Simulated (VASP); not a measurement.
# AlFe3: structure and properties in VASP, part 6 of 8

Wanted: the relaxed cell of AlFe3 and its properties. The start is a computed cell from the Materials Project.

VASP 6.6.1, plane waves and PAW; the level of theory is named at each step.

Still holding for the runs below: The magnetic order is the lowest of the few collinear ones that converged above; longer or canted patterns were not tried.

So far, moment of the cell, from the last line of the log (μB): step 2 (magnetic order: ferromagnetic) 6.00; step 7 (relaxing cell and atoms (PBEsol)) 5.75; step 8 (second relaxation) 5.74; step 9 (single point with fields (PBEsol)) 5.74; step 10 (band structure (PBEsol)) 5.74.

**11. Total and projected DOS (PBEsol)**

Level of this step: PBEsol, spin-polarised from a ferromagnetic start; plane waves and PAW (Al, Fe) (VASP).

Here the states are counted by energy and projected on the atoms. The mesh is finer than in the run before.

Input file INCAR:

```
SYSTEM = AlFe3
PREC = Accurate
ENCUT = 400
EDIFF = 1E-06
NELM = 100
ISMEAR = -5
SIGMA = 0.2
LREAL = .FALSE.
ALGO = Normal
GGA = PS
NBANDS = 33
ISPIN = 2
MAGMOM = -0.054 2.295 1.781 1.781
LASPH = .TRUE.
LMAXMIX = 4
LORBIT = 11
LWAVE = .FALSE.
LCHARG = .FALSE.
KPAR = 8
NEDOS = 2001
```

Input file POSCAR:

```
AlFe3
1.0
    0.0000000000      2.8283287112      2.8283287112
    2.8283287112      0.0000000000      2.8283287112
    2.8283287112      2.8283287112      0.0000000000
Al Fe
1 3
Direct
    0.0000000000      0.0000000000      0.0000000000
    0.5000000000      0.5000000000      0.5000000000
    0.2500000000      0.2500000000      0.2500000000
    0.7500000000      0.7500000000      0.7500000000
```

Input file KPOINTS:

```
Automatic mesh
0
Gamma
10 10 10
0 0 0
```

Potentials, in the order of the species: Al and Fe (PBE family, release 64).

Started as:

```
mpirun -np 8 vasp_std
```

The log of the run:

```text
[... set-up lines as in an earlier step ...]
 entering main loop
       N       E                     dE             d eps       ncg     rms          rms(c)
DAV:   1     0.147820351540E+03    0.14782E+03   -0.83708E+03  6380   0.769E+02
DAV:   2    -0.263799468175E+02   -0.17420E+03   -0.15642E+03  6371   0.201E+02
DAV:   3    -0.364770836702E+02   -0.10097E+02   -0.92821E+01  7211   0.599E+01
[... 6 lines left out ...]
DAV:  10    -0.316386762201E+02   -0.37431E-01   -0.52473E-02  8070   0.258E+00    0.209E+00
DAV:  11    -0.316437211400E+02   -0.50449E-02   -0.24781E-02  9521   0.254E+00    0.107E+00
DAV:  12    -0.316439633074E+02   -0.24217E-03   -0.59279E-03  8607   0.866E-01    0.478E-01
DAV:  13    -0.316429835716E+02    0.97974E-03   -0.11899E-03  9324   0.339E-01    0.171E-01
DAV:  14    -0.316433254532E+02   -0.34188E-03   -0.10741E-04  8386   0.195E-01    0.112E-01
DAV:  15    -0.316434294004E+02   -0.10395E-03   -0.36835E-05  9494   0.942E-02    0.592E-02
DAV:  16    -0.316434800537E+02   -0.50653E-04   -0.12619E-05  8692   0.445E-02    0.287E-02
DAV:  17    -0.316435984505E+02   -0.11840E-03   -0.22149E-06  4808   0.221E-02    0.912E-03
DAV:  18    -0.316436326128E+02   -0.34162E-04   -0.35354E-07  3317   0.940E-03    0.372E-03
DAV:  19    -0.316436351378E+02   -0.25250E-05   -0.35526E-07  3199   0.427E-03    0.315E-03
DAV:  20    -0.316436456481E+02   -0.10510E-04   -0.44608E-08  3191   0.232E-03    0.998E-04
DAV:  21    -0.316436470837E+02   -0.14357E-05   -0.20210E-08  3183   0.922E-04    0.626E-04
DAV:  22    -0.316436472158E+02   -0.13207E-06   -0.27316E-09  3168   0.416E-04
   1 F= -.31643647E+02 E0= -.31643647E+02  d E =0.000000E+00  mag=     5.7282
 -----------------------------------------------------------------------------
|                                                                             |
|           W    W    AA    RRRRR   N    N  II  N    N   GGGG   !!!           |
|           W    W   A  A   R    R  NN   N  II  NN   N  G    G  !!!           |
|           W    W  A    A  R    R  N N  N  II  N N  N  G       !!!           |
|           W WW W  AAAAAA  RRRRR   N  N N  II  N  N N  G  GGG   !            |
|           WW  WW  A    A  R   R   N   NN  II  N   NN  G    G                |
|           W    W  A    A  R    R  N    N  II  N    N   GGGG   !!!           |
|                                                                             |
|     Tetrahedron method does not include variations of the Fermi             |
|     occupations, so forces and stress will be inaccurate. We suggest        |
|     using a different smearing scheme ISMEAR = 1 or 2 for metals in         |
|     relaxations.                                                            |
|                                                                             |
 -----------------------------------------------------------------------------
```

Wall time 27 s (8 MPI ranks of AMD EPYC 7R43, shared host); peak memory 1.7 GiB; 3.5 min of CPU time.

Parts of OUTCAR (step 11):

```text
   k-points           NKPTS =     47   k-points in BZ     NKDIM =     47   number of bands    NBANDS=     33

   NELECT =      27.0000    total number of electrons

 E-fermi :   7.1845

 spin component 1
 k-point     1 :       0.0000    0.0000    0.0000
  band No.  band energies     occupation
    ...
     12       6.3906      1.00000
     13       6.3906      1.00000
     14       6.3906      1.00000
     15       6.7848      1.00000
     16       6.7848      1.00000
     17      13.0327      0.00000
     18      13.0327      0.00000
     19      13.0327      0.00000
     20      13.4356      0.00000
     21      13.4356      0.00000
    ...

 k-point     2 :       0.1000    0.0000    0.0000
  band No.  band energies     occupation
    ...
     12       6.2513      1.00000
     13       6.3012      1.00000
     14       6.3012      1.00000
     15       6.8032      1.00000
     16       6.8032      1.00000
     17      11.5472      0.00000
     18      12.6267      0.00000
     19      12.6267      0.00000
     20      13.6722      0.00000
     21      13.8242      0.00000
    ...

  Total       -0.0020490     -0.0020490     -0.0020490     -0.0000000      0.0000000      0.0000000
  in kB       -0.0725509     -0.0725509     -0.0725509     -0.0000000      0.0000000      0.0000000
  external PRESSURE =      -0.0725509 kB  Pullay stress =       0.0000000 kB

 POSITION                                       TOTAL-FORCE (eV/Angst)
 -----------------------------------------------------------------------------------
      0.00000      0.00000      0.00000         0.000000      0.000000      0.000000
      2.82833      2.82833      2.82833         0.000000      0.000000      0.000000
      1.41416      1.41416      1.41416         0.000000      0.000000      0.000000
      4.24249      4.24249      4.24249        -0.000000     -0.000000     -0.000000
 -----------------------------------------------------------------------------------
    total drift:                                0.000000      0.000000      0.000000

  FREE ENERGIE OF THE ION-ELECTRON SYSTEM (eV)
  ---------------------------------------------------
  free  energy   TOTEN  =       -31.6436472158 eV

  energy  without entropy=      -31.6436472158  energy(sigma->0) =      -31.64364722

 magnetization (x)
# of ion       s       p       d       tot
------------------------------------------
    1       -0.008  -0.045   0.000  -0.053
    2       -0.010  -0.043   2.349   2.297
    3       -0.010  -0.038   1.822   1.774
    4       -0.010  -0.038   1.822   1.774
--------------------------------------------------
tot         -0.038  -0.164   5.992   5.791

[... 6 parts as in an earlier step ...]

[... 15 further parts left out ...]
```

With tetrahedra the forces and stress of a metal are not exact derivatives of the energy.

Numbers from this step:

```yaml
scf_cycles: 22
irreducible_k_points: 47
fermi_energy: 7.184 eV
pressure: -0.007255 GPa
moment_of_the_cell_from_the_last_line_of_the_log: 5.728 μB
dos_at_the_fermi_level: 2.712 states/eV/cell
```

The density of states has structure finer than the step of the table below, so its rows give means over 1 eV, whole bins alone (the curve runs from -11.8 to 7.9 eV). Peaks (eV: height): total up -3.1: 7.43, -1.2: 5.85, -1.0: 8.35, -0.4: 7.40; total down -1.6: 6.40, -1.2: 5.11, -0.3: 4.69, 1.5: 10.6; Fe d up -3.1: 6.53, -1.2: 5.31, -1.0: 7.73, -0.4: 7.07; Fe d down -1.6: 5.32, -0.3: 3.94, 1.5: 10.1, 1.8: 3.04; Fe p up -3.8: 0.222, -2.8: 0.288, -2.4: 0.326, -2.2: 0.247.

States under -11.8 eV and over 7.9 eV are left out. The density of states by energy, zero at the Fermi level; means over each step; 7 of 12 lines; values in states/eV/cell:

```
energy (eV)  total up  total down  Fe d up  Fe d down  Fe p up  Fe p down  Fe s up
        -11         0           0        0          0        0          0        0
        -10    0.0129     0.00748        0          0   1.7e-4     8.1e-5  0.00608
         -9     0.131       0.121   8.2e-4     4.1e-4  0.00619    0.00524   0.0563
         -8     0.234       0.218  0.00780    0.00457   0.0218     0.0195   0.0816
         -7     0.470       0.382   0.0614     0.0253   0.0618     0.0513   0.0929
         -6     0.266       0.295   0.0626     0.0421   0.0320     0.0439   0.0453
         -5      1.01       0.613    0.424      0.128   0.0756     0.0695    0.180
         -4      2.22       0.654     1.48      0.233    0.128     0.0676    0.157
         -3      3.43        1.65     2.85      0.861    0.176      0.160   0.0357
         -2      3.07        2.40     2.53       1.79    0.185      0.153   0.0135
         -1      3.92        2.74     3.60       2.11   0.0796      0.265   0.0162
          0      1.99        2.65     1.78       2.30   0.0616     0.0964   0.0238
          1     0.809        2.79    0.494       2.63    0.115     0.0213   0.0445
          2     0.575        2.70    0.276       2.44    0.119     0.0753   0.0294
          3     0.426       0.825    0.171      0.544    0.105      0.108   0.0175
          4     0.274       0.528   0.0936      0.281   0.0749      0.103  0.00821
          5     0.353       0.312    0.120      0.135   0.0523     0.0738   0.0540
          6     0.976       0.491    0.311      0.191    0.155     0.0617    0.145
          7     0.779        1.07    0.216      0.387    0.144      0.154   0.0797
```

The finer mesh and the other smearing move the Fermi level by +0.01 eV from the 7×7×7 run, a small shift, which tests the Fermi level alone. Of the states within 0.3 eV of the Fermi level, the largest shares in the PAW spheres are Fe d 86 %. The rest lies in smaller channels or between the spheres.

**12. Volume scan with PBEsol, volume scale 0.94**

An equation of state needs energies on both sides of the minimum, all on one mesh and cutoff.

INCAR: that of step 11 with these lines changed.

```diff
@@ -5,3 +5,3 @@
 NELM = 100
-ISMEAR = -5
+ISMEAR = 1
 SIGMA = 0.2
@@ -10,3 +10,3 @@
 GGA = PS
-NBANDS = 33
+NBANDS = 25
 ISPIN = 2
@@ -19,2 +19,2 @@
 KPAR = 8
-NEDOS = 2001
+ISIF = 2
```

Input file POSCAR:

```
AlFe3
1.0
    0.0000000000      2.7705915164      2.7705915164
    2.7705915164      0.0000000000      2.7705915164
    2.7705915164      2.7705915164      0.0000000000
Al Fe
1 3
Direct
    0.0000000000      0.0000000000      0.0000000000
    0.5000000000      0.5000000000      0.5000000000
    0.2500000000      0.2500000000      0.2500000000
    0.7500000000      0.7500000000      0.7500000000
```

Input file KPOINTS:

```
Automatic mesh
0
Gamma
7 7 7
0 0 0
```

Started as:

```
mpirun -np 8 vasp_std
```

The log of the run:

```text
[... set-up lines as in an earlier step ...]
 entering main loop
       N       E                     dE             d eps       ncg     rms          rms(c)
DAV:   1     0.151812792911E+03    0.15181E+03   -0.89885E+03  2008   0.104E+03
DAV:   2    -0.291233257546E+02   -0.18094E+03   -0.16690E+03  2000   0.255E+02
DAV:   3    -0.364660328008E+02   -0.73427E+01   -0.69663E+01  2476   0.710E+01
DAV:   4    -0.365879394964E+02   -0.12191E+00   -0.12170E+00  2428   0.857E+00
[...]
DAV:  54    -0.354093408593E+01    0.27637E+02   -0.93113E+01  2825   0.148E+02    0.998E+01
DAV:  55     0.109989582110E+04    0.11034E+04   -0.30317E+02  2952   0.234E+02    0.298E+02
DAV:  56     0.896911363553E+03   -0.20298E+03   -0.23384E+03  3488   0.523E+02    0.278E+02
 -----------------------------------------------------------------------------
|                     _     ____    _    _    _____     _                     |
|                    | |   |  _ \  | |  | |  / ____|   | |                    |
|                    | |   | |_) | | |  | | | |  __    | |                    |
|                    |_|   |  _ <  | |  | | | | |_ |   |_|                    |
|                     _    | |_) | | |__| | | |__| |    _                     |
|                    (_)   |____/   \____/   \_____|   (_)                    |
|                                                                             |
|                                                                             |
|     0 604.171                                                               |
|      0 604.171                                                              |
|      internal error in RAD_INT: RHOPS /= RHOAE                              |
|                                                                             |
|     If you are not a developer, you should not encounter this problem.      |
|     Please submit a bug report.                                             |
|                                                                             |
 -----------------------------------------------------------------------------

 -----------------------------------------------------------------------------
|                     _     ____    _    _    _____     _                     |
|                    | |   |  _ \  | |  | |  / ____|   | |                    |
|                    | |   | |_) | | |  | | | |  __    | |                    |
|                    |_|   |  _ <  | |  | | | | |_ |   |_|                    |
|                     _    | |_) | | |__| | | |__| |    _                     |
|                    (_)   |____/   \____/   \_____|   (_)                    |
|                                                                             |
|                                                                             |
|     0 604.171                                                               |
|      0 604.171                                                              |
|      internal error in RAD_INT: RHOPS /= RHOAE                              |
|                                                                             |
|     If you are not a developer, you should not encounter this problem.      |
|     Please submit a bug report.                                             |
|                                                                             |
 -----------------------------------------------------------------------------

Abort(1) on node <host> (rank 3 in comm 0): application called MPI_Abort(MPI_COMM_WORLD, 1) - process 3
```

The job ended after 71 s (8 MPI ranks).

The run ended with an error.

VASP's message: “internal error in RAD_INT: RHOPS /= RHOAE”. No number of this run is used.

**13. Volume scan with PBEsol, volume scale 0.96**

INCAR is that of step 12.

Input file POSCAR:

```
AlFe3
1.0
    0.0000000000      2.7901033671      2.7901033671
    2.7901033671      0.0000000000      2.7901033671
    2.7901033671      2.7901033671      0.0000000000
Al Fe
1 3
Direct
    0.0000000000      0.0000000000      0.0000000000
    0.5000000000      0.5000000000      0.5000000000
    0.2500000000      0.2500000000      0.2500000000
    0.7500000000      0.7500000000      0.7500000000
```

KPOINTS is that of step 12.

Started as:

```
mpirun -np 8 vasp_std
```

The log of the run:

```text
[... set-up lines as in an earlier step ...]
 entering main loop
       N       E                     dE             d eps       ncg     rms          rms(c)
DAV:   1     0.147480743073E+03    0.14748E+03   -0.90371E+03  2032   0.103E+03
DAV:   2    -0.295946243050E+02   -0.17708E+03   -0.16405E+03  2000   0.253E+02
DAV:   3    -0.365306974210E+02   -0.69361E+01   -0.64813E+01  2415   0.685E+01
DAV:   4    -0.366464364203E+02   -0.11574E+00   -0.11551E+00  2531   0.818E+00
DAV:   5    -0.366493478055E+02   -0.29114E-02   -0.29111E-02  2463   0.116E+00    0.243E+01
DAV:   6    -0.340389779097E+02    0.26104E+01   -0.34156E+01  2383   0.100E+02    0.224E+01
DAV:   7    -0.377156177757E+02   -0.36766E+01   -0.20954E+01  2385   0.106E+02    0.341E+01
DAV:   8    -0.314603067268E+02    0.62553E+01   -0.20885E+01  2378   0.566E+01    0.618E+00
DAV:   9    -0.315402375134E+02   -0.79931E-01   -0.82256E-01  2264   0.100E+01    0.275E+00
DAV:  10    -0.315482488969E+02   -0.80114E-02   -0.56441E-02  2407   0.374E+00    0.172E+00
DAV:  11    -0.315742174453E+02   -0.25969E-01   -0.38134E-02  2621   0.245E+00    0.170E+00
DAV:  12    -0.315835955299E+02   -0.93781E-02   -0.10997E-02  2533   0.232E+00    0.132E+00
DAV:  13    -0.315873990805E+02   -0.38036E-02   -0.12659E-02  2893   0.298E+00    0.663E-01
DAV:  14    -0.315864813475E+02    0.91773E-03   -0.48122E-03  2642   0.840E-01    0.257E-01
DAV:  15    -0.315862981521E+02    0.18320E-03   -0.61788E-04  2784   0.291E-01    0.149E-01
DAV:  16    -0.315863474280E+02   -0.49276E-04   -0.21753E-04  2397   0.291E-01    0.583E-02
DAV:  17    -0.315863443815E+02    0.30465E-05   -0.48225E-05  2877   0.845E-02    0.307E-02
DAV:  18    -0.315863465846E+02   -0.22031E-05   -0.11677E-05  2335   0.697E-02    0.122E-02
DAV:  19    -0.315863468529E+02   -0.26827E-06   -0.19433E-06  1365   0.212E-02
   1 F= -.31586347E+02 E0= -.31590313E+02  d E =0.118976E-01  mag=     5.5274
```

Wall time 14 s (8 MPI ranks); peak memory 1.3 GiB.

From OUTCAR (step 13):

```text
   ENCUT  =  400.0 eV  29.40 Ry    5.42 a.u.   6.43  6.43  6.43*2*pi/ulx,y,z

   NELECT =      27.0000    total number of electrons

 E-fermi :   7.6102

 spin component 1
 k-point     1 :       0.0000    0.0000    0.0000
  band No.  band energies     occupation
    ...
     12       6.8766      1.00000
     13       6.8766      1.00000
     14       6.8766      1.00000
     15       7.2986      1.02501
     16       7.2986      1.02501
     17      13.6645      0.00000
     18      13.6645      0.00000
     19      13.6645      0.00000
     20      14.1435      0.00000
     21      14.1435      0.00000
    ...

 k-point     2 :       0.1429    0.0000    0.0000
  band No.  band energies     occupation
    ...
     12       6.6045      1.00000
     13       6.7176      1.00000
     14       6.7176      1.00000
     15       7.3224      1.03027
     16       7.3224      1.03027
     17      11.4061     -0.00000
     18      13.0886      0.00000
     19      13.0886      0.00000
     20      14.3498      0.00000
     21      14.5901      0.00000
    ...

  Total        2.3234997      2.3234997      2.3234997      0.0000000      0.0000000     -0.0000000
  in kB       85.6963490     85.6963490     85.6963490      0.0000000      0.0000000     -0.0000000
  external PRESSURE =      85.6963490 kB  Pullay stress =       0.0000000 kB

 POSITION                                       TOTAL-FORCE (eV/Angst)
 -----------------------------------------------------------------------------------
      0.00000      0.00000      0.00000         0.000000     -0.000000     -0.000000
      2.79010      2.79010      2.79010         0.000000     -0.000000     -0.000000
      1.39505      1.39505      1.39505        -0.000000     -0.000000     -0.000000
      4.18516      4.18516      4.18516         0.000000      0.000000      0.000000
 -----------------------------------------------------------------------------------
    total drift:                                0.000000      0.000000      0.000000

  FREE ENERGIE OF THE ION-ELECTRON SYSTEM (eV)
  ---------------------------------------------------
  free  energy   TOTEN  =       -31.5863468529 eV

  energy  without entropy=      -31.5982444331  energy(sigma->0) =      -31.59031271

 magnetization (x)
# of ion       s       p       d       tot
------------------------------------------
    1       -0.007  -0.043   0.000  -0.050
    2       -0.010  -0.043   2.275   2.223
    3       -0.010  -0.038   1.744   1.696
    4       -0.010  -0.038   1.744   1.696
--------------------------------------------------
tot         -0.037  -0.161   5.763   5.565

[... 4 parts as in an earlier step ...]

[... 17 further parts left out ...]
```

The scan keeps the cell's shape and the fractional positions fixed.

Numbers from this step:

- SCF cycles: 19
- bands: 25
- irreducible k-points: 20
- free energy (TOTEN): -31.59 eV
- energy at zero smearing: -31.59 eV
- Fermi energy: 7.610 eV
- pressure: 8.570 GPa
- moment of the cell, from the last line of the log: 5.527 μB

Spin moment in the PAW sphere by atom:

```
atom  spin moment in the PAW sphere (μB)
 Al1                               -0.05
 Fe2                                2.22
 Fe3                                1.70
 Fe4                                1.70
```

The pressure here is 8.57 GPa.

**Getting the failed run to converge**

The single point in step 12 stopped with an error:

```text
|     0 604.171                                                               |
|      0 604.171                                                              |
|      internal error in RAD_INT: RHOPS /= RHOAE                              |
|     If you are not a developer, you should not encounter this problem.      |
|     Please submit a bug report.                                             |
```

The first run and the new tries:

| run | outcome | wall time |
| --- | --- | --- |
| first run | stopped with an error | 71 s |
| the same settings | not converged after 100 cycles | 76 s |
| gentler mixing of the density and more electronic steps | stopped with an error | 3.3 min |
| direct minimisation of the orbitals in place of density mixing and more electronic steps | converged after 51 cycles | 56 s |

The first run was on 8 MPI ranks of AMD EPYC 7R43 (Zen 3), shared host. The new runs used another build of VASP 6.6.1, on 8 MPI ranks of AMD EPYC (Zen 3) in a virtual machine, shared host. The input that worked differs from the first in these lines:

```diff
-NELM = 100
+NELM = 400
-ALGO = Normal
+ALGO = All
+ISEARCH = 1
```

Started by `mpirun -np 8 vasp_std`, it ends with:

```text
CGA:  51    -0.315218345558E+02   -0.93321E-06   -0.93384E-06   500   0.370E-06  -0.239E-07
 gam= 0.298 g(H,U,f)=  0.252E-06 0.673E-07 0.504E-07 ort(H,U,f) =-0.197E-06-0.526E-07 0.225E-06
 gam= 0.298 trial= 0.519  step=  0.5059 mean=  0.5185
 final diagonalization occupied
   1 F= -.31521835E+02 E0= -.31524491E+02  d E =0.796886E-02  mag=     5.3797
```

Among its results: energy -31.5245 eV; no gap; pressure 13.52 GPa; moment of the cell 5.380 μB. The atoms that started with a large moment end with +2.18, +1.64 and +1.64 μB. A cycle that is hard to converge can have several self-consistent states close together, and this doesn't show that it found the lowest.

(Continued in part 7 of 8.)

[Lines on the potential files, build, host, timing and source positions are cut from VASP's logs without a mark.]

[Logs are printed without paths, hosts, clocks, repeated set-up lines and the standing remarks that a program may print on its own settings, such as how far it seeks lower states.]

[Hosts, paths, dates, database ids (printed as entryN), source tags and the programs' standing remarks are cut or masked in the printed files.]

[In band tables of VASP the shares of atoms and orbitals are scaled to a sum of 1 inside the atoms' spheres.]
